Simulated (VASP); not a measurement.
# Hf2F3 (Pm-3m) in VASP: notebook

The runs below take Hf2F3 through single point, relaxation of cell and atoms, with PBE.

All numbers are computed with VASP 6.6.1; they aren't measurements. Logs are shortened: lines on timing, memory, paths and dates and some standing lists are left out, and cuts for length are marked.

**1. The cell of the first run**

Symmetry: Pm-3m, No. 221, cubic system. The conventional cell has a = 4.370 Å, b = 4.370 Å, c = 4.370 Å, α = 90.00°, β = 90.00°, γ = 90.00°. Within 2.9 Å of Hf (site symmetry m-3m) lie 6 F at 2.18 Å. Hf (site symmetry m-3m) has 12 F at 3.09 Å and 8 Hf at 3.78 Å within 4.1 Å. F (site symmetry 4/mmm) has 2 Hf at 2.18 Å within 2.9 Å.

**2. Single point, PBE**

Contents of INCAR:

```
ALGO     = Normal         # electronic algorithm
EDIFF    = 1E-6           # SCF threshold, eV
ENCUT    = 520            # plane-wave cutoff, eV
GGA      = PE             # functional
ISIF     = 2              # what is computed and relaxed
ISMEAR   = 0              # smearing method
LASPH    = T              # aspherical terms in the spheres
LCHARG   = F              # write CHGCAR
LREAL    = F              # projectors in reciprocal space
LWAVE    = F              # write WAVECAR
NBANDS   = 28             # bands
NELM     = 60             # most SCF steps
PREC     = Accurate       # precision mode
SIGMA    = 0.1            # smearing width, eV
```

Contents of KPOINTS:

```
k-points
0
Gamma
  8 8 8
```

Contents of POSCAR:

```
Hf2F3
1.0
    4.3695348630      0.0000000000      0.0000000000
    0.0000000000      4.3695348630      0.0000000000
    0.0000000000      0.0000000000      4.3695348630
Hf F
2 3
Direct
    0.5000000000      0.5000000000      0.5000000000
    0.0000000000      0.0000000000      0.0000000000
    0.0000000000      0.5000000000      0.5000000000
    0.5000000000      0.0000000000      0.5000000000
    0.5000000000      0.5000000000      0.0000000000
```

Potentials or basis: VASP PAW PBE potentials, release 64 (Hf_pv, F).

Started as:

```console
> cat potpaw_PBE.64/Hf_pv/POTCAR potpaw_PBE.64/F/POTCAR > POTCAR
> mpirun -np 1 vasp_std > vasp.out
```

OUTCAR:

```text
EDIFF = 1E-6
   ENCUT = 520
   GGA = PE
   ISIF = 2
   ISMEAR = 0
   LASPH = T
   LREAL = F
   NELM = 60
   PREC = Accurate

 ion  position               nearest neighbor table
   1  0.500  0.500  0.500-   3 2.18   4 2.18   5 2.18   5 2.18   4 2.18   3 2.18   2 3.78   2 3.78
                             2 3.78   2 3.78   2 3.78   2 3.78   2 3.78   2 3.78
   2  0.000  0.000  0.000-   1 3.78   1 3.78   1 3.78   1 3.78   1 3.78   1 3.78   1 3.78   1 3.78

   3  0.000  0.500  0.500-   1 2.18   1 2.18
   4  0.500  0.000  0.500-   1 2.18   1 2.18
   5  0.500  0.500  0.000-   1 2.18   1 2.18

  LATTYP: Found a simple cubic cell.
 ALAT       =     4.3695348630

  Lattice vectors:

 A1 = (   4.3695348630,   0.0000000000,   0.0000000000)
 A2 = (   0.0000000000,   4.3695348630,   0.0000000000)
 A3 = (   0.0000000000,   0.0000000000,   4.3695348630)

Analysis of symmetry for initial positions (statically):
=====================================================================
 Subroutine PRICEL returns:
 Original cell was already a primitive cell.

 Routine SETGRP: Setting up the symmetry group for a
 simple cubic supercell.

 Subroutine GETGRP returns: Found 48 space group operations
 (whereof 48 operations were pure point group operations)
 out of a pool of 48 trial point group operations.

The static configuration has the point symmetry O_h .

Analysis of symmetry for dynamics (positions and initial velocities):
=====================================================================
 Subroutine PRICEL returns:
 Original cell was already a primitive cell.

 Routine SETGRP: Setting up the symmetry group for a
 simple cubic supercell.

 Subroutine GETGRP returns: Found 48 space group operations
 (whereof 48 operations were pure point group operations)
 out of a pool of 48 trial point group operations.

The dynamic configuration has the point symmetry O_h .

 Subroutine INISYM returns: Found 48 space group operations
 (whereof 48 operations are pure point group operations),
 and found     1 'primitive' translations

----------------------------------------------------------------------------------------

                                     Primitive cell

  volume of cell :      83.4268

  direct lattice vectors                    reciprocal lattice vectors
     4.369534863  0.000000000  0.000000000     0.228857311  0.000000000  0.000000000
     0.000000000  4.369534863  0.000000000     0.000000000  0.228857311  0.000000000
     0.000000000  0.000000000  4.369534863     0.000000000  0.000000000  0.228857311

  length of vectors
     4.369534863  4.369534863  4.369534863     0.228857311  0.228857311  0.228857311

  position of ions in fractional coordinates (direct lattice)
     0.500000000  0.500000000  0.500000000
     0.000000000  0.000000000  0.000000000
     0.000000000  0.500000000  0.500000000
     0.500000000  0.000000000  0.500000000
     0.500000000  0.500000000  0.000000000

  ion indices of the primitive-cell ions
   primitive index   ion index
                 1           1
                 2           2
                 3           3
                 4           4
                 5           5

----------------------------------------------------------------------------------------

 KPOINTS: k-points

Automatic generation of k-mesh.
 Grid dimensions read from file:
 generate k-points for:    8    8    8

 Generating k-lattice:

  Cartesian coordinates                     Fractional coordinates (reciprocal lattice)
     0.028607164  0.000000000  0.000000000     0.125000000  0.000000000  0.000000000
     0.000000000  0.028607164  0.000000000     0.000000000  0.125000000  0.000000000
     0.000000000  0.000000000  0.028607164     0.000000000  0.000000000  0.125000000

  Length of vectors
     0.028607164  0.028607164  0.028607164

  Shift w.r.t. Gamma in fractional coordinates (k-lattice)
     0.000000000  0.000000000  0.000000000

 Subroutine IBZKPT returns following result:
 ===========================================

 Found     35 irreducible k-points:

 Following reciprocal coordinates:
            Coordinates               Weight
  0.000000  0.000000  0.000000      1.000000
  0.125000  0.000000  0.000000      6.000000
  0.250000  0.000000  0.000000      6.000000
  0.375000  0.000000  0.000000      6.000000
  0.500000  0.000000  0.000000      3.000000
  0.125000  0.125000  0.000000     12.000000
[... 16 lines left out ...]
  0.375000  0.375000  0.125000     24.000000
  0.500000  0.375000  0.125000     24.000000
 [... further k-points ...]
   k-points           NKPTS =     35   k-points in BZ     NKDIM =     35   number of bands    NBANDS=     28
   number of dos      NEDOS =    301   number of ions     NIONS =      5
   total plane-waves  NPLWV =  32768
   dimension x,y,z NGX =    32 NGY =   32 NGZ =   32
   dimension x,y,z NGXF=    64 NGYF=   64 NGZF=   64
   ions per type =               2   3
   NGX,Y,Z   is equivalent  to a cutoff of  12.17, 12.17, 12.17 a.u.
   NGXF,Y,Z  is equivalent  to a cutoff of  24.35, 24.35, 24.35 a.u.
 SYSTEM =  unknown system
   PREC   = accura    normal or accurate (medium, high low for compatibility)
   ISTART =      0    job   : 0-new  1-cont  2-samecut
   ICHARG =      2    charge: 1-file 2-atom 10-const
   ISPIN  =      1    spin polarized calculation?
   LNONCOLLINEAR =      F non collinear calculations
   LSORBIT =      F    spin-orbit coupling
   LASPH  =      T    aspherical Exc in radial PAW
   ENCUT  =  520.0 eV  38.22 Ry    6.18 a.u.   8.12  8.12  8.12*2*pi/ulx,y,z
   NELM   =     60;   NELMIN=  2; NELMDL= -5     # of ELM steps
   EDIFF  = 0.1E-05   stopping-criterion for ELM
   LREAL  =      F    real-space projection
   EDIFFG = 0.1E-04   stopping-criterion for IOM
   NSW    =      0    number of steps for IOM
   IBRION =     -1    ionic relax: 0-MD 1-quasi-New 2-CG
   NFREE  =      0    steps in history (QN), initial steepest desc. (CG)
   ISIF   =      2    stress and relaxation
   ISYM   =      2    0-nonsym 1-usesym 2-fastsym
   POTIM  = 0.5000    time-step for ionic-motion
   TEBEG  =    0.0;   TEEND  =   0.0 temperature during run
   PSTRESS=    0.0 pullay stress
   NELECT =      41.0000    total number of electrons
   NUPDOWN=      -1.0000    fix difference up-down
   EMIN   =  10.00;   EMAX   =-10.00  energy-range for DOS
   EFERMI =   0.00;   METHOD = LEGACY
   ISMEAR =     0;   SIGMA  =   0.10  broadening in eV -4-tet -1-fermi 0-gaus
   EFERMI_NEDOS =   21; number of points for ismear=-14 and -15
   IALGO  =     38    algorithm
   IMIX   =      4    mixing-type and parameters
     AMIX     =   0.40;   BMIX     =  1.00
     AMIX_MAG =   1.60;   BMIX_MAG =  1.00
  volume/ion in A,a.u.               =      16.69       112.60
  Fermi-wavevector in a.u.,A,eV,Ry     =   1.291916  2.441367 22.708759  1.669047
  Thomas-Fermi vector in A             =   2.423656
   LORBIT       =      0    0 simple, 1 ext, 2 COOP (PROOUT), +10 PAW based schemes
   GGA     = PE    functional components
   LHFCALC =     F    Hartree Fock is set to
   AEXX    =    0.0000 exact exchange contribution
   IVDW    =     0    specifies the selected vdW correction
   LEPSILON=     F    determine dielectric tensor
   LRPA    =     F    only Hartree local field effects (RPA)
 non-spin polarized calculation
 Gauss-broadening in eV      SIGMA  =   0.10
  energy-cutoff  :      520.00
  volume of cell :       83.43
 maximum number of plane-waves:      2301
   NGX = 17   NGY = 17   NGZ = 17

 number of electron      40.9999995 magnetization

 Free energy of the ion-electron system (eV)
  ---------------------------------------------------
  ext. energy  EPLUGINS =         0.00000000
  ---------------------------------------------------
  free energy    TOTEN  =       -31.80121495 eV

  energy without entropy =      -31.74473078  energy(sigma->0) =      -31.77297287

 E-fermi :   4.7085     XC(G=0): -10.1843

 val. band max:        4.7068490062   @ k =   0.2500   0.1250   0.1250
 cond. band min:       4.7091602971   @ k =   0.2500   0.2500   0.2500
 fundamental gap:      0.0023112909
 Fermi energy:         4.7084974476

 k-point     1 :       0.0000    0.0000    0.0000
  band No.  band energies     occupation
      1     -28.6220      2.00000
      2     -28.6220      2.00000
      3     -28.6220      2.00000
      4     -27.7369      2.00000
      5     -27.7369      2.00000
      6     -27.7369      2.00000
[... 20 lines left out ...]
     27       6.5372      0.00000
     28       7.2185      0.00000

 k-point     2 :       0.1250    0.0000    0.0000
  band No.  band energies     occupation
      1     -28.6459      2.00000
      2     -28.6216      2.00000
      3     -28.6216      2.00000
      4     -27.7392      2.00000
      5     -27.7370      2.00000
      6     -27.7370      2.00000
[... 20 lines left out ...]
     27       6.4842      0.00000
     28       7.2030      0.00000

 k-point     3 :       0.2500    0.0000    0.0000
  band No.  band energies     occupation
      1     -28.7024      2.00000
      2     -28.6205      2.00000
      3     -28.6205      2.00000
      4     -27.7448      2.00000
      5     -27.7371      2.00000
      6     -27.7371      2.00000
[... 20 lines left out ...]
     27       6.3157      0.00000
     28       7.1704      0.00000

 k-point     4 :       0.3750    0.0000    0.0000
  band No.  band energies     occupation
      1     -28.7572      2.00000
      2     -28.6194      2.00000
      3     -28.6194      2.00000
      4     -27.7503      2.00000
      5     -27.7373      2.00000
      6     -27.7373      2.00000
[... 578 lines left out ...]
     27       6.7047      0.00000
     28       6.7922      0.00000

 k-point    23 :       0.3750    0.3750    0.1250
  band No.  band energies     occupation
      1     -28.7573      2.00000
      2     -28.7569      2.00000
      3     -28.6419      2.00000
      4     -27.7457      2.00000
      5     -27.7445      2.00000
      6     -27.7381      2.00000
[... 20 lines left out ...]
     27       6.6394      0.00000
     28       7.8490      0.00000

 k-point    24 :       0.5000    0.3750    0.1250
  band No.  band energies     occupation
      1     -28.7797      2.00000
      2     -28.7571      2.00000
      3     -28.6416      2.00000
      4     -27.7464      2.00000
      5     -27.7445      2.00000
      6     -27.7380      2.00000
[... 20 lines left out ...]
     27       7.0684      0.00000
     28       7.3500      0.00000

 [... further k-points ...]

------------------------ aborting loop because EDIFF is reached ----------------------------------------

  FORCE on cell =-STRESS in cart. coord.  units (eV):
  Direction    XX          YY          ZZ          XY          YZ          ZX
  --------------------------------------------------------------------------------------
  -------------------------------------------------------------------------------------
  Total       -0.7707545     -0.7707545     -0.7707545     -0.0000000     -0.0000000     -0.0000000
  in kB      -14.8020208    -14.8020208    -14.8020208     -0.0000000     -0.0000000     -0.0000000
  external PRESSURE =     -14.8020208 kB  Pullay stress =       0.0000000 kB

 VOLUME and BASIS-vectors are now :
 -----------------------------------------------------------------------------
  energy-cutoff  :      520.00
  volume of cell :       83.43
      direct lattice vectors                 reciprocal lattice vectors
     4.369534863  0.000000000  0.000000000     0.228857311  0.000000000  0.000000000
     0.000000000  4.369534863  0.000000000     0.000000000  0.228857311  0.000000000
     0.000000000  0.000000000  4.369534863     0.000000000  0.000000000  0.228857311

 POSITION                                       TOTAL-FORCE (eV/Angst)
 -----------------------------------------------------------------------------------
      2.18477      2.18477      2.18477         0.000000      0.000000      0.000000
      0.00000      0.00000      0.00000         0.000000      0.000000      0.000000
      0.00000      2.18477      2.18477         0.000000      0.000000      0.000000
      2.18477      0.00000      2.18477         0.000000      0.000000      0.000000
      2.18477      2.18477      0.00000         0.000000      0.000000      0.000000
 -----------------------------------------------------------------------------------
    total drift:                                0.000000     -0.000000     -0.000000

  FREE ENERGIE OF THE ION-ELECTRON SYSTEM (eV)
  ---------------------------------------------------
  free  energy   TOTEN  =       -31.8012149528 eV

  energy  without entropy=      -31.7447307817  energy(sigma->0) =      -31.77297287
```

Run time: 81 s. Hardware: 1 thread of Intel Xeon 8259CL, shared host; peak memory 0.22 GiB.

What came out:

* Free energy: -31.8012 eV
* Pressure: -1.5 GPa

Caveat: spin-orbit coupling is left out, which moves the levels of the heavy elements; an odd number of electrons without spin polarisation forces a metal; a magnetic or distorted state may lie lower.

**3. Relaxation of cell and atoms, PBE**

This run uses another cell than the first one, of 16.81 Å³/atom, 1.007 times its volume.

Contents of INCAR:

```
ALGO = Normal ; EDIFF = 1E-6
EDIFFG = -0.01 ; ENCUT = 600
GGA = PE ; IBRION = 2
ISIF = 3 ; ISMEAR = 0
LASPH = T ; LCHARG = F
LREAL = F ; LWAVE = F
NELM = 100 ; NSW = 100
PREC = Accurate ; SIGMA = 0.1
```

KPOINTS is that of step 2.

POSCAR: that of step 2 with these lines changed.

```diff
@@ -2,5 +2,5 @@
 1.0
-    4.3695348630      0.0000000000      0.0000000000
-    0.0000000000      4.3695348630      0.0000000000
-    0.0000000000      0.0000000000      4.3695348630
+    4.3799737959      0.0000000000      0.0000000000
+    0.0000000000      4.3799737959      0.0000000000
+    0.0000000000      0.0000000000      4.3799737959
 Hf F
```

Potentials or basis: VASP PAW PBE potentials, release 64 (Hf_pv, F).

Started as:

```console
> cat potpaw_PBE.64/Hf_pv/POTCAR potpaw_PBE.64/F/POTCAR > POTCAR
> mpirun -np 1 vasp_std > vasp.out
```

Run time: 4.6 min. Hardware: 1 thread of Intel Xeon 8259CL, shared host; peak memory 0.26 GiB.

Results (log left out):

* Free energy: -31.8167 eV
* Relaxed volume: 16.36 Å³/atom
* Relaxed cell: a = 4.341 Å, b = 4.341 Å, c = 4.341 Å, α = 90.00°, β = 90.00°, γ = 90.00°
* Space group after relaxing (to 0.05 Å): Pm-3m (No. 221)
* Energy gained by relaxing: 3.0 meV/atom
* Ionic steps: 3
* Pressure after relaxing: 0.0 GPa

Step by step:
```
step  energy change (eV)  largest force (eV/Å)  pressure (GPa)  volume (Å³)
   1              0.0000                0.0000           -2.11        84.03
   2             -0.0144                0.0000            0.46        81.36
   3             -0.0151                0.0000            0.00        81.80
```

Final structure:
```
Hf F
1.0
     4.34090    0.00000    0.00000
     0.00000    4.34090    0.00000
     0.00000    0.00000    4.34090
Hf F
2 3
Cartesian
  2.1705 2.1705 2.1705
  0.0000 0.0000 0.0000
  0.0000 2.1705 2.1705
  2.1705 0.0000 2.1705
  2.1705 2.1705 0.0000
```

Levels at points of the mesh, in eV from the Fermi level:
```
           k point  band 18  band 19  band 20  band 21  band 22  band 23
(0.00, 0.00, 0.00)    -7.62    -3.57    -0.75    -0.75    -0.75    -0.61
(0.50, 0.00, 0.00)    -7.68    -1.35    -0.01     0.09     0.09     0.78
(0.50, 0.50, 0.00)    -7.19    -0.25    -0.21     0.19     0.19     0.87
(0.50, 0.50, 0.50)    -7.16    -0.12    -0.12    -0.12     0.00     1.54
```

Caveat: the bands computed are all filled at some k points, so no gap is given; spin-orbit coupling is left out, which moves the levels of the heavy elements.

A closer look at the VASP input:

There is a warning in the output of one of the VASP runs behind these results (Hf2F3, PBE, 8×8×8 mesh):

```
Your highest band is occupied at some k-points! Unless you are
performing a calculation for an insulator or semiconductor, without
unoccupied bands, you have included TOO FEW BANDS!! Please increase
the parameter NBANDS in file INCAR to ensure that the highest band
is unoccupied at all k-points. It is always recommended to include
a few unoccupied bands to accelerate the convergence of
molecular-dynamics runs (even for insulators or semiconductors),
since the presence of unoccupied bands improves wavefunction
prediction and helps to suppress 'band-crossings'.
```

With 24 bands the highest one wasn't always empty. A run without an empty band can't tell whether further states should be occupied, and if they should, its results are off.

So the calculation was run again with this line in the INCAR, and nothing else changed:

```
NBANDS = 34
```

The warning no longer appears.

|  | first run | second run |
| --- | --- | --- |
| energy per atom, σ → 0 (eV) | -6.3579 | -6.3579 |
| relaxed volume per atom (Å³) | 16.36 | 16.36 |
| relaxed length of the first cell vector (Å) | 4.341 | 4.341 |

Here the values hardly move, which could only be known by checking.

Both runs used VASP 6.6.1, the later one in a build with local bug fixes. The second took 118 s on one core of an Intel Xeon 6975P-C, on a shared host.
